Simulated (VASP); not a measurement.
# Cr2Cd (Fm-3m) in VASP: a series of runs

Cr2Cd is run at these levels: PBE; tasks: single point, relaxation of cell and atoms.

Everything below comes from runs of VASP 6.6.1. Logs are shortened: lines on timing, memory, paths and dates and some standing lists are left out, and cuts for length are marked.

### 1 The cell of the first run

Symmetry: Fm-3m, No. 225, cubic system. Conventional cell: a = 5.950 Å, b = 5.950 Å, c = 5.950 Å, α = 90.00°, β = 90.00°, γ = 90.00°. Within 3.4 Å of Cr (site symmetry -43m) lie 4 Cd at 2.58 Å and 6 Cr at 2.97 Å. Cd (site symmetry m-3m) has 8 Cr at 2.58 Å within 3.4 Å.

### 2 Single point, PBE, collinear spin, ferromagnetic start

File INCAR:

```
SYSTEM = Cr2Cd
PREC = Accurate ; ENCUT = 520
EDIFF = 1E-6 ; ISMEAR = 0
SIGMA = 0.1 ; LREAL = .FALSE.
LASPH = .TRUE. ; NELM = 150
ALGO = Normal ; ISIF = 2
LWAVE = .FALSE. ; LCHARG = .FALSE.
ISPIN = 2 ; MAGMOM = 1.33 1.33 0
LORBIT = 11 ; LMAXMIX = 4
GGA = PE ; NBANDS = 29
```

File KPOINTS:

```
regular mesh
0
G
  6 6 6
  0 0 0
```

File POSCAR:

```
Cr2Cd
1.0
    0.0000000000      2.9748831190      2.9748831190
    2.9748831190      0.0000000000      2.9748831190
    2.9748831190      2.9748831190      0.0000000000
Cr Cd
2 1
Direct
    0.2500000000      0.2500000000      0.2500000000
    0.7500000000      0.7500000000      0.7500000000
    0.0000000000      0.0000000000      0.0000000000
```

Potentials or basis: VASP PAW PBE potentials, release 64 (Cr_pv, Cd).

Command:

```bash
$ cat potpaw_PBE.64/Cr_pv/POTCAR potpaw_PBE.64/Cd/POTCAR > POTCAR
$ mpirun -np 1 vasp_std > vasp.out
```

OUTCAR:

```text
SYSTEM = Cr2Cd
   PREC = Accurate
   ENCUT = 520
   EDIFF = 1E-6
   ISMEAR = 0
   LREAL = .FALSE.
   LASPH = .TRUE.
   NELM = 150
   ISIF = 2
   ISPIN = 2
   LORBIT = 11
   GGA = PE

 ion  position               nearest neighbor table
   1  0.250  0.250  0.250-   3 2.58   3 2.58   3 2.58   3 2.58   2 2.97   2 2.97   2 2.97   2 2.97
                             2 2.97   2 2.97
   2  0.750  0.750  0.750-   3 2.58   3 2.58   3 2.58   3 2.58   1 2.97   1 2.97   1 2.97   1 2.97
                             1 2.97   1 2.97
   3  0.000  0.000  0.000-   2 2.58   2 2.58   2 2.58   1 2.58   2 2.58   1 2.58   1 2.58   1 2.58

  LATTYP: Found a face centered cubic cell.
 ALAT       =     5.9497662380

  Lattice vectors:

 A1 = (   0.0000000000,   2.9748831190,   2.9748831190)
 A2 = (   2.9748831190,   0.0000000000,   2.9748831190)
 A3 = (   2.9748831190,   2.9748831190,   0.0000000000)

Analysis of symmetry for initial positions (statically):
=====================================================================
 Subroutine PRICEL returns:
 Original cell was already a primitive cell.

 Routine SETGRP: Setting up the symmetry group for a
 face centered cubic supercell.

 Subroutine GETGRP returns: Found 48 space group operations
 (whereof 48 operations were pure point group operations)
 out of a pool of 48 trial point group operations.

The static configuration has the point symmetry O_h .

Analysis of symmetry for dynamics (positions and initial velocities):
=====================================================================
 Subroutine PRICEL returns:
 Original cell was already a primitive cell.

 Routine SETGRP: Setting up the symmetry group for a
 face centered cubic supercell.

 Subroutine GETGRP returns: Found 48 space group operations
 (whereof 48 operations were pure point group operations)
 out of a pool of 48 trial point group operations.

The dynamic configuration has the point symmetry O_h .

Analysis of structural, dynamic, and magnetic symmetry:
=====================================================================
 Subroutine PRICEL returns:
 Original cell was already a primitive cell.

 Routine SETGRP: Setting up the symmetry group for a
 face centered cubic supercell.

 Subroutine GETGRP returns: Found 48 space group operations
 (whereof 48 operations were pure point group operations)
 out of a pool of 48 trial point group operations.

The overall configuration has the point symmetry O_h .

 Subroutine INISYM returns: Found 48 space group operations
[... 115 lines left out ...]
   GGA     = PE    functional components
   LHFCALC =     F    Hartree Fock is set to
   AEXX    =    0.0000 exact exchange contribution
   IVDW    =     0    specifies the selected vdW correction
   LEPSILON=     F    determine dielectric tensor
   LRPA    =     F    only Hartree local field effects (RPA)
 spin polarized calculation
 Gauss-broadening in eV      SIGMA  =   0.10
  energy-cutoff  :      520.00
  volume of cell :       52.66
 maximum number of plane-waves:      1435
   NGX = 15   NGY = 15   NGZ = 15

 number of electron      35.9999982 magnetization       0.0737950

 number of electron      35.9999982 magnetization      -0.0053152

 Free energy of the ion-electron system (eV)
  ---------------------------------------------------
  ext. energy  EPLUGINS =         0.00000000
  ---------------------------------------------------
  free energy    TOTEN  =       -14.49592225 eV

  energy without entropy =      -14.47035727  energy(sigma->0) =      -14.48313976

 E-fermi :   5.1908     XC(G=0): -11.4892

 val. band max:        5.1894459768   @ k =   0.5000   0.1667   0.0000
 cond. band min:       5.1922660452   @ k =   0.5000   0.1667   0.0000
 fundamental gap:      0.0028200684
 Fermi energy:         5.1907829380

 spin component 1

 k-point     1 :       0.0000    0.0000    0.0000
  band No.  band energies     occupation
      1     -37.8480      1.00000
      2     -37.8480      1.00000
      3     -37.8480      1.00000
      4     -37.7642      1.00000
      5     -37.7642      1.00000
      6     -37.7642      1.00000
[... 501 lines left out ...]
     28      13.5460      0.00000
     29      13.5959      0.00000
 Fermi energy:         5.1907829380

 spin component 2

 k-point     1 :       0.0000    0.0000    0.0000
  band No.  band energies     occupation
      1     -37.8509      1.00000
      2     -37.8509      1.00000
      3     -37.8509      1.00000
      4     -37.7671      1.00000
      5     -37.7671      1.00000
      6     -37.7671      1.00000
[... 501 lines left out ...]
     28      13.5450      0.00000
     29      13.5949      0.00000

------------------------ aborting loop because EDIFF is reached ----------------------------------------

  FORCE on cell =-STRESS in cart. coord.  units (eV):
  Direction    XX          YY          ZZ          XY          YZ          ZX
  --------------------------------------------------------------------------------------
  -------------------------------------------------------------------------------------
  Total        0.2291114      0.2291114      0.2291114      0.0000000     -0.0000000      0.0000000
  in kB        6.9713606      6.9713606      6.9713606      0.0000000     -0.0000000      0.0000000
  external PRESSURE =       6.9713606 kB  Pullay stress =       0.0000000 kB

 VOLUME and BASIS-vectors are now :
 -----------------------------------------------------------------------------
  energy-cutoff  :      520.00
  volume of cell :       52.66
      direct lattice vectors                 reciprocal lattice vectors
     0.000000000  2.974883119  2.974883119    -0.168073830  0.168073830  0.168073830
     2.974883119  0.000000000  2.974883119     0.168073830 -0.168073830  0.168073830
     2.974883119  2.974883119  0.000000000     0.168073830  0.168073830 -0.168073830

 POSITION                                       TOTAL-FORCE (eV/Angst)
 -----------------------------------------------------------------------------------
      1.48744      1.48744      1.48744        -0.000000     -0.000000     -0.000000
      4.46232      4.46232      4.46232         0.000000      0.000000      0.000000
      0.00000      0.00000      0.00000        -0.000000     -0.000000      0.000000
 -----------------------------------------------------------------------------------
    total drift:                                0.000000     -0.000000      0.000000

  FREE ENERGIE OF THE ION-ELECTRON SYSTEM (eV)
  ---------------------------------------------------
  free  energy   TOTEN  =       -14.4959222520 eV

  energy  without entropy=      -14.4703572664  energy(sigma->0) =      -14.48313976

 total charge

# of ion       s       p       d       tot
------------------------------------------
    1        0.322   6.202   4.082  10.606
    2        0.322   6.202   4.082  10.606
    3        0.663   0.626   9.401  10.691
--------------------------------------------------
tot          1.307  13.031  17.565  31.903

 magnetization (x)

# of ion       s       p       d       tot
------------------------------------------
    1       -0.000   0.000  -0.003  -0.003
    2       -0.000   0.000  -0.003  -0.003
    3        0.000   0.000  -0.000   0.000
--------------------------------------------------
tot          0.000   0.000  -0.006  -0.006
```

Wall time 76 s (1 thread of Intel Xeon Platinum 8259CL at 2.50GHz (Skylake/Cascade Lake), shared host); peak memory 0.22 GiB.

What came out:

* Free energy: -14.4959 eV
* Pressure: 0.7 GPa
* Band gap on the k mesh: zero (filled and empty bands overlap)
* Net moment: -0.01 μB per cell
* Valence electrons inside the program's atomic spheres: Cr 10.61; Cd 10.69

Levels at points of the mesh, in eV from the Fermi level:
Spin up:
| k point | band 15 | band 16 | band 17 | band 18 | band 19 | band 20 | band 21 | band 22 |
| --- | --- | --- | --- | --- | --- | --- | --- | --- |
| (0.00, 0.00, 0.00) | -1.88 | -1.15 | -1.15 | 0.86 | 0.86 | 0.86 | 1.36 | 1.36 |
| (0.50, 0.00, 0.00) | -1.20 | -0.36 | -0.36 | -0.12 | -0.12 | -0.02 | 0.28 | 0.28 |
| (0.50, 0.50, 0.00) | -0.92 | -0.76 | -0.32 | -0.32 | 0.46 | 0.46 | 0.76 | 1.27 |
Spin down:
| k point | band 15 | band 16 | band 17 | band 18 | band 19 | band 20 | band 21 | band 22 |
| --- | --- | --- | --- | --- | --- | --- | --- | --- |
| (0.00, 0.00, 0.00) | -1.88 | -1.15 | -1.15 | 0.86 | 0.86 | 0.86 | 1.36 | 1.36 |
| (0.50, 0.00, 0.00) | -1.21 | -0.36 | -0.36 | -0.12 | -0.12 | -0.02 | 0.27 | 0.27 |
| (0.50, 0.50, 0.00) | -0.92 | -0.76 | -0.32 | -0.32 | 0.46 | 0.46 | 0.76 | 1.27 |

### 3 Relaxation of cell and atoms, PBE, collinear spin, ferromagnetic start

This run uses another cell than the first one, of 15.44 Å³/atom.

File INCAR:

```
SYSTEM = Cr2Cd
PREC = Accurate ; ENCUT = 600
EDIFF = 1E-6 ; ISMEAR = 0
SIGMA = 0.1 ; LREAL = .False.
LASPH = .True. ; NELM = 150
ALGO = Normal ; ISIF = 3
LWAVE = .False. ; LCHARG = .False.
ISPIN = 2 ; MAGMOM = 1.33 1.33 0
LORBIT = 11 ; LMAXMIX = 4
GGA = PE ; IBRION = 2
NSW = 90 ; EDIFFG = -0.04
```

File KPOINTS:

```
Automatic mesh
0
Gamma
  6 6 6
  0 0 0
```

File POSCAR:

```
Cr2Cd
1.0
    0.0000000000      2.8502072833      2.8502072833
    2.8502072833      0.0000000000      2.8502072833
    2.8502072833      2.8502072833      0.0000000000
Cr Cd
2 1
Direct
    0.2500000000      0.2500000000      0.2500000000
    0.7500000000      0.7500000000      0.7500000000
    0.0000000000      0.0000000000      0.0000000000
```

Potentials or basis: VASP PAW PBE potentials, release 64 (Cr_pv, Cd).

Command:

```bash
$ cat potpaw_PBE.64/Cr_pv/POTCAR potpaw_PBE.64/Cd/POTCAR > POTCAR
$ mpirun -np 1 vasp_std > vasp.out
```

Run time: 2.5 min. Hardware: 1 thread of Intel Xeon Platinum 8259CL at 2.50GHz (Skylake/Cascade Lake), shared host; peak memory 0.22 GiB.

The run converged. Its results:

* Free energy: -16.1419 eV
* Relaxed volume: 22.86 Å³/atom
* Relaxed cell: a = 4.594 Å, b = 4.594 Å, c = 4.594 Å, α = 60.00°, β = 60.00°, γ = 60.00°
* Space group after relaxing (to 0.1 Å): Fm-3m (No. 225)
* Energy gained by relaxing: 671.9 meV/atom
* Ionic steps: 5
* Pressure after relaxing: -0.1 GPa
* Net moment: 8.87 μB per cell
* Site moments: Cr +3.87; Cd +0.05 μB
* Valence electrons inside the program's atomic spheres: Cr 10.48; Cd 10.45

Step by step:
```
step  energy change (eV)  largest force (eV/Å)  pressure (GPa)  volume (Å³)
   1              0.0000                0.0000           24.47        46.31
   2             -1.9629                0.0000            4.03        63.97
   3             -2.0023                0.0000            1.90        66.12
   4             -2.0064                0.0000           -1.41        70.55
   5             -2.0158                0.0000           -0.07        68.57
```

Final structure:
```cif
data_structure
_symmetry_space_group_name_H-M 'P 1'
_symmetry_Int_Tables_number 1
_cell_length_a 4.5942
_cell_length_b 4.5942
_cell_length_c 4.5942
_cell_angle_alpha 60.000
_cell_angle_beta 60.000
_cell_angle_gamma 60.000
_cell_volume 68.57
loop_
_atom_site_label
_atom_site_type_symbol
_atom_site_fract_x
_atom_site_fract_y
_atom_site_fract_z
_atom_site_occupancy
Cr1 Cr 0.25000 0.25000 0.25000 1
Cr2 Cr 0.75000 0.75000 0.75000 1
Cd1 Cd 0.00000 0.00000 0.00000 1
```

Levels at points of the mesh, in eV from the Fermi level:
Spin up:
| k point | band 18 | band 19 | band 20 | band 21 | band 22 | band 23 |
| --- | --- | --- | --- | --- | --- | --- |
| (0.00, 0.00, 0.00) | -0.41 | -0.41 | -0.41 | 0.02 | 0.02 | 4.66 |
| (0.50, 0.00, 0.00) | -1.01 | -1.01 | -0.99 | -0.82 | -0.82 | -0.55 |
| (0.50, 0.50, 0.00) | -1.19 | -0.72 | -0.72 | -0.46 | 0.30 | 0.30 |
Spin down:
| k point | band 10 | band 11 | band 12 | band 13 | band 14 | band 15 | band 16 | band 17 |
| --- | --- | --- | --- | --- | --- | --- | --- | --- |
| (0.00, 0.00, 0.00) | -8.56 | -8.56 | -6.24 | 0.23 | 0.23 | 0.23 | 1.24 | 1.24 |
| (0.50, 0.00, 0.00) | -8.54 | -8.54 | -4.33 | -2.41 | 0.62 | 0.62 | 1.82 | 1.82 |
| (0.50, 0.50, 0.00) | -8.60 | -8.49 | -3.57 | -2.30 | 0.55 | 0.83 | 0.83 | 1.25 |

Caveat: the volume moved by over 15 % at a fixed basis, so the end points are rough; the highest band isn't always empty, so the run may have too few bands.

Checking the settings:

There is a warning in the output of one of the VASP runs behind these results (Cr2Cd, PBE, 6×6×6 mesh):

```
Your highest band is occupied at some k-points! Unless you are
performing a calculation for an insulator or semiconductor, without
unoccupied bands, you have included TOO FEW BANDS!! Please increase
the parameter NBANDS in file INCAR to ensure that the highest band
is unoccupied at all k-points. It is always recommended to include
a few unoccupied bands to accelerate the convergence of
molecular-dynamics runs (even for insulators or semiconductors),
since the presence of unoccupied bands improves wavefunction
prediction and helps to suppress 'band-crossings'.
```

With 23 bands the highest one wasn't always empty. A run without an empty band can't tell whether further states should be occupied, and if they should, its results are off.

So the calculation was run again with this line in the INCAR, and nothing else changed:

```
NBANDS = 33
```

The warning no longer appears.

|  | first run | second run |
| --- | --- | --- |
| energy per atom, σ → 0 (eV) | -5.3785 | -5.3786 |
| relaxed volume per atom (Å³) | 22.86 | 22.87 |
| relaxed length of the first cell vector (Å) | 4.594 | 4.595 |
| size of the cell's net moment (μB) | 8.87 | 8.88 |

Here the values hardly move, which could only be known by checking.

Both runs used VASP 6.6.1, the later one in a build with local bug fixes. The second took 151 s on one core of an Intel Xeon 6975P-C, on a shared host.
